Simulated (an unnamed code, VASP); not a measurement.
# WS2: VASP beside the unnamed code, part 2 of 3

Wanted: the spread between two codes on one cell, functional and k mesh. The cell is taken from a series of runs on this material, whose earlier steps may have relaxed, scaled, displaced or heated it; both programs get it as it stands.

VASP 6.6.1 and the unnamed code.

So far: Set-up; the unnamed code: zone-centre phonons, PBEsol, pair 1.

## (3) VASP: zone-centre phonons, PBEsol, pair 1

Level of this step: PBEsol, no spin polarisation; plane waves and PAW (W, S) (VASP).

The same cell, functional and mesh now go to VASP, with its own data sets.

Lines of VASP's logs that name or quote its potential files are left out.

Contents of INCAR:

```
SYSTEM = WS2
PREC = Accurate
ENCUT = 600
EDIFF = 1E-08
NELM = 120
ISMEAR = 0
SIGMA = 0.01
LREAL = .FALSE.
ALGO = Normal
GGA = PS
NBANDS = 15
LASPH = .TRUE.
LORBIT = 11
LWAVE = .FALSE.
LCHARG = .FALSE.
ISIF = 2
LDIPOL = .TRUE.
IDIPOL = 3
DIPOL = 0.5 0.5 0.333
LVHAR = .TRUE.
IBRION = 8
GGA_COMPAT = .FALSE.
EFERMI = MIDGAP
NELMDL = -8
KPAR = 2
```

Contents of POSCAR:

```
WS2
1.0
    3.1458467052      0.0000000000      0.0000000000
   -1.5729233526      2.6698954998      0.0000000000
    0.0000000000      0.0000000000     30.0000000000
W S
1 2
Direct
    0.3324625348      0.6649250696      0.3333333333
    0.6671020660      0.3342041319      0.3859486618
    0.6671020660      0.3342041319      0.2807180048
```

Contents of KPOINTS:

```
Automatic mesh
0
Gamma
12 12 1
0 0 0
```

Potentials, in the order of the species: W and S (PBE family, release 64).

On the command line:

```bash
> mpirun -np 2 vasp_std
```

Numbers of over 12 decimals in the logs are rounded to 6 here.

The log of the run:

```text
[banner, memory and clock lines left out]
running    2 mpi-ranks, on    1 nodes
 distrk:  each k-point on    1 cores,    2 groups
 distr:  one band on    1 cores,    1 groups

 POSCAR found type information on POSCAR W S
 POSCAR found :  2 types and       3 ions
|                                                                             |
|               ----> ADVICE to this user running VASP <----                  |
|                                                                             |
|     You enforced a specific xc type in the INCAR file but a different       |
|     [... a line on the potential file left out ...]
|     I HOPE YOU KNOW WHAT YOU ARE DOING!                                     |
|                                                                             |

 LDA part: xc-table for (Slater+PW92), standard interpolation
 POSCAR, INCAR and KPOINTS ok, starting setup
 FFT: planning ... GRIDC
 FFT: planning ... GRID_SOFT
 FFT: planning ... GRID
 WAVECAR not read
 entering main loop
       N       E                     dE             d eps       ncg     rms          rms(c)
DAV:   1     0.147158394470E+03    0.14716E+03   -0.62468E+03  1298   0.952E+02
DAV:   2    -0.780508464126E+01   -0.15496E+03   -0.14371E+03  2275   0.168E+02
DAV:   3    -0.262140267813E+02   -0.18409E+02   -0.18262E+02  1787   0.742E+01
DAV:   4    -0.265993434687E+02   -0.38532E+00   -0.38344E+00  1736   0.133E+01
DAV:   5    -0.266084265009E+02   -0.90830E-02   -0.90796E-02  1790   0.195E+00
DAV:   6    -0.266088075106E+02   -0.38101E-03   -0.38100E-03  1824   0.405E-01
DAV:   7    -0.266088237235E+02   -0.16213E-04   -0.16212E-04  1871   0.764E-02
DAV:   8    -0.266088244945E+02   -0.77106E-06   -0.77098E-06  1842   0.164E-02    0.298E+01
DAV:   9    -0.255222887326E+02    0.10865E+01   -0.27408E+00  1935   0.120E+01    0.131E+01
DAV:  10    -0.253699296036E+02    0.15236E+00   -0.10729E+00  1675   0.803E+00    0.587E+00
DAV:  11    -0.252977827419E+02    0.72147E-01   -0.15994E-01  1605   0.356E+00    0.101E+00
DAV:  12    -0.252965105873E+02    0.12722E-02   -0.30630E-02  1836   0.120E+00    0.567E-01
DAV:  13    -0.252942995654E+02    0.22110E-02   -0.90110E-03  1752   0.684E-01    0.179E-01
DAV:  14    -0.252942708557E+02    0.28710E-04   -0.69913E-04  1738   0.215E-01    0.440E-02
[...]
DAV:  23    -0.252946606456E+02   -0.85855E-05   -0.26801E-07  1612   0.131E-03    0.608E-04
DAV:  24    -0.252946638704E+02   -0.32248E-05   -0.73180E-08  1690   0.705E-04    0.146E-04
DAV:  25    -0.252946660347E+02   -0.21642E-05   -0.51261E-08  1526   0.533E-04    0.157E-04
DAV:  26    -0.252946667921E+02   -0.75745E-06   -0.83755E-09  1525   0.274E-04    0.138E-04
DAV:  27    -0.252946669814E+02   -0.18927E-06   -0.25100E-10  1394   0.120E-04    0.530E-05
DAV:  28    -0.252946670276E+02   -0.46228E-07    0.59491E-10  1352   0.530E-05    0.163E-05
DAV:  29    -0.252946670503E+02   -0.22700E-07    0.63349E-10  1191   0.353E-05    0.164E-05
DAV:  30    -0.252946670572E+02   -0.68458E-08    0.73166E-10  1275   0.191E-05
   1 F= -.25294667E+02 E0= -.25294667E+02  d E =0.000000E+00
 Linear response reoptimize wavefunctions to high precision
DAV:   1    -0.252946670589E+02   -0.17828E-08    0.76265E-10  1275   0.982E-06
DAV:   2    -0.252946670589E+02    0.45475E-11    0.77257E-10  1331   0.478E-06
 Linear response DOF=           6
 Linear response progress:
  Degree of freedom:   1/  6
       N       E                     dE             d eps       ncg     rms          rms(c)
RMM:   1    -0.113439065904E+00   -0.11344E+00   -0.10321E-01  4237   0.180E+00
RMM:   2    -0.108505539075E+00    0.49335E-02   -0.35012E-03  3505   0.376E-01    0.190E-01
RMM:   3    -0.107897170372E+00    0.60837E-03   -0.35379E-04  3496   0.104E-01    0.113E-01
RMM:   4    -0.107689563913E+00    0.20761E-03   -0.41651E-04  3471   0.121E-01    0.151E-02
RMM:   5    -0.107725424597E+00   -0.35861E-04   -0.66690E-06  3873   0.173E-02    0.358E-03
RMM:   6    -0.107732813887E+00   -0.73893E-05   -0.32113E-07  3848   0.312E-03    0.615E-04
RMM:   7    -0.107730976362E+00    0.18375E-05   -0.28494E-07  4013   0.801E-04    0.226E-04
[...]
RMM:  11    -0.107729762453E+00   -0.13888E-07   -0.23685E-08  4297   0.584E-05    0.218E-06
RMM:  12    -0.107729769196E+00   -0.67426E-08   -0.25068E-08  4037   0.535E-05    0.544E-07
 first order change of Fermi-energy   0.30642E-03
 force on displaced ion       1 direction 1 : -22.521  -0.011   0.000
 Linear response progress:
  Degree of freedom:   2/  6
       N       E                     dE             d eps       ncg     rms          rms(c)
RMM:   1    -0.114000810952E+00   -0.11400E+00   -0.10620E-01  2440   0.181E+00
RMM:   2    -0.108937276748E+00    0.50635E-02   -0.35257E-03  2043   0.375E-01    0.192E-01
RMM:   3    -0.108285738394E+00    0.65154E-03   -0.39307E-04  2019   0.107E-01    0.114E-01
RMM:   4    -0.108056485666E+00    0.22925E-03   -0.46320E-04  2016   0.125E-01    0.159E-02
RMM:   5    -0.108090878179E+00   -0.34393E-04   -0.71013E-06  2283   0.178E-02    0.483E-03
RMM:   6    -0.108097962311E+00   -0.70841E-05   -0.15525E-07  2254   0.372E-03    0.114E-03
RMM:   7    -0.108098548685E+00   -0.58637E-06   -0.51118E-08  2327   0.964E-04    0.475E-04
RMM:   8    -0.108096704941E+00    0.18437E-05   -0.41973E-08  2292   0.519E-04    0.815E-05
[...]
RMM:  15    -0.145891546008E+00    0.40194E-06    0.22077E-07  2421   0.232E-04    0.129E-04
RMM:  16    -0.145889209268E+00    0.23367E-05   -0.11090E-07  2612   0.321E-04    0.872E-05
RMM:  17    -0.145889070869E+00    0.13840E-06   -0.14582E-07  2453   0.103E-04    0.518E-05
RMM:  18    -0.145888225826E+00    0.84504E-06   -0.52322E-08  2537   0.130E-04    0.838E-06
RMM:  19    -0.145888124026E+00    0.10180E-06    0.25128E-09  2480   0.838E-05    0.857E-06
RMM:  20    -0.145888040421E+00    0.83605E-07   -0.33786E-08  2481   0.844E-05    0.645E-06
RMM:  21    -0.145888042379E+00   -0.19576E-08   -0.37404E-08  2407   0.704E-05    0.467E-06
 first order change of Fermi-energy   0.22561E+00
 force on displaced ion       1 direction 3 :  -0.000   0.000 -30.887
 Linear response progress:
  Degree of freedom:   4/  6
       N       E                     dE             d eps       ncg     rms          rms(c)
RMM:   1    -0.927551968531E-01   -0.92755E-01    0.45467E-03  5305   0.208E+00
RMM:   2    -0.914979537961E-01    0.12572E-02   -0.22296E-03  3605   0.381E-01    0.129E-01
RMM:   3    -0.917000475277E-01   -0.20209E-03   -0.11633E-04  3688   0.685E-02    0.750E-02
RMM:   4    -0.919835844314E-01   -0.28354E-03   -0.75498E-05  3817   0.464E-02    0.137E-02
RMM:   5    -0.919253209663E-01    0.58263E-04   -0.37202E-06  3992   0.111E-02    0.510E-03
RMM:   6    -0.919029416147E-01    0.22379E-04   -0.41003E-07  4014   0.337E-03    0.238E-03
RMM:   7    -0.919123728786E-01   -0.94313E-05   -0.14092E-07  3945   0.141E-03    0.566E-04
RMM:   8    -0.919113646403E-01    0.10082E-05   -0.18189E-07  4144   0.412E-04    0.150E-04
RMM:   9    -0.919109097964E-01    0.45484E-06   -0.16558E-07  4180   0.196E-04    0.856E-05
RMM:  10    -0.919107861487E-01    0.12365E-06    0.87002E-08  4273   0.148E-04    0.152E-05
RMM:  11    -0.919108099273E-01   -0.23779E-07    0.69682E-08  4433   0.130E-04    0.346E-06
RMM:  12    -0.919108129410E-01   -0.30137E-08    0.77956E-08  4309   0.126E-04    0.104E-06
 first order change of Fermi-energy  -0.21950E-03
 force on displaced ion       2 direction 1 : -10.865  -0.001  -0.001
 Linear response progress:
  Degree of freedom:   5/  6
       N       E                     dE             d eps       ncg     rms          rms(c)
RMM:   1    -0.922305746007E-01   -0.92231E-01    0.12949E-04  3047   0.207E+00
RMM:   2    -0.907144703724E-01    0.15161E-02   -0.22625E-03  2101   0.380E-01    0.128E-01
RMM:   3    -0.909095881290E-01   -0.19512E-03   -0.11180E-04  2116   0.677E-02    0.745E-02
[... 13 lines left out ...]
RMM:  17    -0.911173702476E-01   -0.17771E-08   -0.20056E-07  2229   0.106E-04    0.469E-07
RMM:  18    -0.911173691665E-01    0.10811E-08   -0.19648E-07  1959   0.106E-04    0.187E-07
RMM:  19    -0.911173687965E-01    0.37006E-09   -0.20050E-07  1927   0.106E-04    0.521E-08
 first order change of Fermi-energy  -0.17006E+00
 force on displaced ion       2 direction 2 :   0.000 -11.132  -0.341
 Linear response progress:
  Degree of freedom:   6/  6
       N       E                     dE             d eps       ncg     rms          rms(c)
RMM:   1    -0.209134376923E+00   -0.20913E+00   -0.21490E-01  3702   0.257E+00
RMM:   2    -0.156181616997E+00    0.52953E-01   -0.20367E-02  2208   0.865E-01    0.417E-01
RMM:   3    -0.150965495543E+00    0.52161E-02   -0.15117E-02  2330   0.466E-01    0.312E-01
[... 3 lines left out ...]
RMM:   7    -0.150585161850E+00   -0.91532E-04   -0.29509E-06  2203   0.880E-03    0.419E-03
RMM:   8    -0.150631856233E+00   -0.46694E-04   -0.70052E-07  2267   0.362E-03    0.262E-03
RMM:   9    -0.150690696475E+00   -0.58840E-04   -0.15410E-06  2240   0.459E-03    0.164E-03
RMM:  10    -0.150754130873E+00   -0.63434E-04   -0.12450E-06  2384   0.412E-03    0.959E-04
RMM:  11    -0.150779196473E+00   -0.25066E-04    0.46241E-07  2469   0.245E-03    0.323E-04
RMM:  12    -0.150786074929E+00   -0.68785E-05    0.15585E-06  2473   0.144E-03    0.187E-04
RMM:  13    -0.150790749390E+00   -0.46745E-05   -0.80122E-07  2487   0.120E-03    0.155E-04
RMM:  14    -0.150788163253E+00    0.25861E-05   -0.21772E-07  2526   0.654E-04    0.640E-05
[...]
RMM:  19    -0.150783883968E+00    0.10958E-06   -0.80659E-08  2410   0.131E-04    0.392E-06
RMM:  20    -0.150783843686E+00    0.40282E-07    0.81039E-08  2359   0.123E-04    0.122E-06
RMM:  21    -0.150783912620E+00   -0.68934E-07    0.12495E-07  2308   0.121E-04    0.180E-06
RMM:  22    -0.150783968463E+00   -0.55843E-07    0.14401E-07  2257   0.118E-04    0.130E-06
RMM:  23    -0.150784056022E+00   -0.87559E-07    0.15539E-07  2225   0.118E-04    0.844E-07
RMM:  24    -0.150784089946E+00   -0.33924E-07    0.16700E-07  1986   0.117E-04    0.461E-07
RMM:  25    -0.150784116025E+00   -0.26079E-07    0.17119E-07  2145   0.117E-04    0.128E-07
RMM:  26    -0.150784119631E+00   -0.36055E-08    0.16650E-07  1853   0.116E-04    0.514E-08
 first order change of Fermi-energy  -0.96304E-01
 force on displaced ion       2 direction 3 :  -0.000  -0.345 -21.041
 Linear response finished
```

OUTCAR, selected parts (step 3):

```text
ion  position               nearest neighbor table
   1  0.332  0.665  0.333-   3 2.38   2 2.38   3 2.40   2 2.40   3 2.40   2 2.40
   2  0.667  0.334  0.386-   1 2.38   1 2.40   1 2.40
   3  0.667  0.334  0.281-   1 2.38   1 2.40   1 2.40

  LATTYP: Found a base centered orthorhombic cell.
 ALAT       =     3.1458467052
 B/A-ratio  =     1.6974097914
 C/A-ratio  =     9.5363833051

 Subroutine GETGRP returns: Found  4 space group operations
 (whereof  2 operations were pure point group operations)

The static configuration has the point symmetry C_1h.
 The point group associated with its full space group is C_2v.

 Found     43 irreducible k-points:

   k-points           NKPTS =     43   k-points in BZ     NKDIM =     43   number of bands    NBANDS=     15

   dimension x,y,z NGX =    28 NGY =   28 NGZ =  240
   dimension x,y,z NGXF=    56 NGYF=   56 NGZF=  480

   ENCUT  =  600.0 eV  44.10 Ry    6.64 a.u.   6.28  6.19 59.92*2*pi/ulx,y,z

   NELECT =      18.0000    total number of electrons

 k-points in reciprocal lattice and weights: Automatic mesh
   0.00000000  0.00000000  0.00000000       0.007
   0.08333333  0.00000000  0.00000000       0.028
   0.16666667  0.00000000  0.00000000       0.028
   0.25000000  0.00000000  0.00000000       0.028
   0.33333333 -0.00000000  0.00000000       0.028
   0.41666667  0.00000000  0.00000000       0.028
   0.50000000  0.00000000  0.00000000       0.014
   0.00000000  0.08333333  0.00000000       0.014
   0.08333333  0.08333333  0.00000000       0.028
[...]
0.16666667  0.41666667  0.00000000       0.014
   0.00000000  0.50000000  0.00000000       0.007

 dipolmoment           0.000000      0.000000      0.000000 electrons x Angstroem

 average (electrostatic) potential at core
       1 -48.5052       2 -94.7143       3 -94.7143

  Total        0.2187619      1.6019778     -0.0574978      0.0000000      0.0000000      0.0000000
  in kB        1.3910067     10.1862423     -0.3656020      0.0000000      0.0000000      0.0000000
  external PRESSURE =       3.7372157 kB  Pullay stress =       0.0000000 kB

  energy-cutoff  :      600.00
  volume of cell :      251.97
      direct lattice vectors                 reciprocal lattice vectors
     3.145846705  0.000000000  0.000000000     0.317879444  0.187273247  0.000000000
    -1.572923353  2.669895500  0.000000000     0.000000000  0.374546494  0.000000000
     0.000000000  0.000000000 30.000000000     0.000000000  0.000000000  0.033333333

 POSITION                                       TOTAL-FORCE (eV/Angst)
 -----------------------------------------------------------------------------------
      0.00000      1.77528     10.00000         0.000000     -0.002487      0.000000
      1.57292      0.89229     11.57846        -0.000000      0.001243     -0.015688
      1.57292      0.89229      8.42154        -0.000000      0.001243      0.015688
 -----------------------------------------------------------------------------------
    total drift:                               -0.000000     -0.000239      0.000002

 Eigenvectors and eigenvalues of the dynamical matrix
 ----------------------------------------------------

   1 f  =   14.208078 THz    89.271986 2PiTHz  473.930466 cm-1    58.759862 meV
             X         Y         Z           dx          dy          dz
      0.000000  1.775280 10.000000    -0.000000    0.000000   -0.454296
      1.572923  0.892290 11.578460     0.000000    0.019572    0.629622
      1.572923  0.892290  8.421540     0.000000   -0.019572    0.629622

   2 f  =   12.687468 THz    79.717714 2PiTHz  423.208384 cm-1    52.471129 meV
             X         Y         Z           dx          dy          dz
      0.000000  1.775280 10.000000    -0.000000   -0.032565   -0.000000
      1.572923  0.892290 11.578460     0.000000    0.039147    0.705647
      1.572923  0.892290  8.421540     0.000000    0.039147   -0.705647

   3 f  =   10.897612 THz    68.471718 2PiTHz  363.505222 cm-1    45.068883 meV
             X         Y         Z           dx          dy          dz
      0.000000  1.775280 10.000000     0.000000   -0.507522    0.000000
      1.572923  0.892290 11.578460    -0.000000    0.607576   -0.045417
      1.572923  0.892290  8.421540    -0.000000    0.607576    0.045417

   4 f  =   10.759149 THz    67.601730 2PiTHz  358.886595 cm-1    44.496247 meV
             X         Y         Z           dx          dy          dz
      0.000000  1.775280 10.000000    -0.508546   -0.000000    0.000000
      1.572923  0.892290 11.578460     0.608844    0.000000   -0.000000
      1.572923  0.892290  8.421540     0.608844    0.000000    0.000000

   5 f  =    9.023406 THz    56.695731 2PiTHz  300.988420 cm-1    37.317791 meV
             X         Y         Z           dx          dy          dz
      0.000000  1.775280 10.000000    -0.000000    0.000000   -0.010568
      1.572923  0.892290 11.578460     0.000000   -0.706834    0.018160
      1.572923  0.892290  8.421540    -0.000000    0.706834    0.018160

   6 f  =    8.932920 THz    56.127191 2PiTHz  297.970132 cm-1    36.943571 meV
             X         Y         Z           dx          dy          dz
      0.000000  1.775280 10.000000     0.000000    0.000000   -0.000000
      1.572923  0.892290 11.578460     0.707107    0.000000   -0.000000
      1.572923  0.892290  8.421540    -0.707107   -0.000000   -0.000000

   7 f/i=    0.000042 THz     0.000264 2PiTHz    0.001399 cm-1     0.000173 meV
             X         Y         Z           dx          dy          dz
      0.000000  1.775280 10.000000     0.861035    0.000000    0.000000
      1.572923  0.892290 11.578460     0.359596    0.000000   -0.000000
      1.572923  0.892290  8.421540     0.359596    0.000000    0.000000

   8 f/i=    0.001494 THz     0.009390 2PiTHz    0.049848 cm-1     0.006180 meV
             X         Y         Z           dx          dy          dz
      0.000000  1.775280 10.000000    -0.000000    0.861023   -0.000000
      1.572923  0.892290 11.578460    -0.000000    0.359610   -0.000082
      1.572923  0.892290  8.421540    -0.000000    0.359610    0.000082

   9 f/i=    0.878347 THz     5.518819 2PiTHz   29.298513 cm-1     3.632551 meV
             X         Y         Z           dx          dy          dz
      0.000000  1.775280 10.000000    -0.000000    0.000000    0.890788
      1.572923  0.892290 11.578460    -0.000000    0.001596    0.321319
      1.572923  0.892290  8.421540    -0.000000   -0.001596    0.321319

 ELASTIC MODULI CONTR FROM IONIC RELAXATION (kBar)
 Direction    XX          YY          ZZ          XY          YZ          ZX
 --------------------------------------------------------------------------------
 XX        -111.6910    -77.2442   -251.8797      0.0000      0.0000      0.0000
 YY         -77.2442   -108.0464   -244.4740     -0.0000      0.0000     -0.0000
 ZZ        -251.8797   -244.4740   -658.4392      0.0000      0.0000     -0.0000
 XY           0.0000     -0.0000      0.0000     -7.3057     -0.0000     -0.0000
 YZ           0.0000      0.0000      0.0000     -0.0000   -348.8445      0.0000
 ZX           0.0000     -0.0000     -0.0000     -0.0000      0.0000   -305.4120
 --------------------------------------------------------------------------------

 vacuum level on the upper side and lower side of the slab         2.392         2.392
```

This run has no spin polarisation, so a moment on W, if there is one, isn't seen. The gap is read on the k-mesh alone, so it is an upper bound where the band edges lie off the mesh. Energies printed during the response cycles are not total energies of the cell. The PAW data sets were made with PBE, which is usual practice but a small mismatch for other functionals. The data set W keeps the semicore shell frozen, which is cheaper and a little less accurate.

## (4) Comparison

Known differences besides the potentials themselves: fixed occupations in the unnamed code, narrow Gaussian smearing in VASP; the unnamed code cuts the interaction across the vacuum, VASP repeats the sheet with a dipole correction (LDIPOL); the data sets hold 26 valence electrons in the unnamed code (on its PAW soft_1 files) and 18 in VASP; the cutoff is 420 eV in the unnamed code and 600 eV in VASP; the unnamed code makes its cores anew for this functional, VASP keeps those of its PBE data sets. Total energies have different zeros and are not compared.

The two programs side by side:

| quantity | unnamed code | VASP | difference |
| --- | --- | --- | --- |
| frequency 9 of the sorted lists (cm⁻¹) | 442.5 | 473.9 | -31.5 |

That frequency is where the two lists differ most. Here are all the zone-centre modes by rising frequency (cm⁻¹; imaginary ones negative). Three are rigid translations and should lie at zero:

| program | modes |
| --- | --- |
| unnamed code | 0.0, 0.0, 0.0, 295.9, 298.8, 356.6, 361.2, 418.0, 442.5 |
| VASP | -29.3, 0.0, 0.0, 298.0, 301.0, 358.9, 363.5, 423.2, 473.9 |

Not compared: the zone-centre modes one by one (VASP has an acoustic mode far from zero). Where the cell holds vacuum, a pressure given here is an average over it and none of the material.

## Going back: the dipole correction in a response run

The input of VASP's phonon run in step 3 combines linear response (IBRION = 8) with the dipole correction (LDIPOL). VASP doesn't warn of that, but in this version the combination can spoil the modes that move atoms along the normal. The modes show it: a free slab can be moved in any direction at no cost, so three of them must be zero, yet only two lie within 10 cm⁻¹ of zero.

The rerun leaves the dipole correction out. Changes to INCAR:

```diff
-LDIPOL = .TRUE.
-IDIPOL = 3
-DIPOL = 0.5 0.5 0.333
-LVHAR = .TRUE.
-KPAR = 2
+KPAR = 16
```

KPAR shares the k points among the ranks. The runs of the test:

| run | LDIPOL |
| --- | --- |
| first run | on |
| rerun | off |
| finite displacements | on |

The modes in cm⁻¹, with imaginary ones negative and each column sorted, so that a row need not be the same vibration throughout:

| no. | first run | rerun | finite displacements | unnamed code, unchanged |
| --- | --- | --- | --- | --- |
| 1 | -29.3 | 0.0 | 0.0 | 0.0 |
| 2 | 0.0 | 0.0 | 0.0 | 0.0 |
| 3 | 0.0 | 0.0 | 0.0 | 0.0 |
| 4 | 298.0 | 298.0 | 298.0 | 295.9 |
| 5 | 301.0 | 300.9 | 301.0 | 298.8 |
| 6 | 358.9 | 358.9 | 358.9 | 356.6 |
| 7 | 363.5 | 363.5 | 363.5 | 361.2 |
| 8 | 423.2 | 422.6 | 422.6 | 418.0 |
| 9 | 473.9 | 444.9 | 444.8 | 442.5 |

Finite displacements (IBRION = 6) are an independent check, and do work with the dipole correction. Row by row, the rerun and that check differ by at most 0.1 cm⁻¹. The first run was on 2 MPI ranks of AMD EPYC 7R43 (Zen 3), shared host. The new runs used another build of VASP 6.6.1, on 16 MPI ranks of AMD EPYC (Zen 4) in a virtual machine, shared host.

Row by row, the first run and the rerun differ most at no. 1 (-29.3 against 0.0 cm⁻¹) and no. 9 (473.9 against 444.9 cm⁻¹). Row by row, the rerun and the unnamed code differ by at most 4.6 cm⁻¹. These values supersede the first ones. Other numbers and conclusions above still rest on the first settings, and may be off too.

[end of part 2 of 3]

[Lines on the potential files, build, host, timing and source positions are cut from VASP's logs without a mark.]

[Logs are printed without paths, hosts, clocks, repeated set-up lines and the standing remarks that a program may print on its own settings, such as how far it seeks lower states.]

[Hosts, paths, dates, database ids (printed as entryN), source tags and the programs' standing remarks are cut or masked in the printed files.]

[VASP runs that did not converge can be left out without a line of their own.]
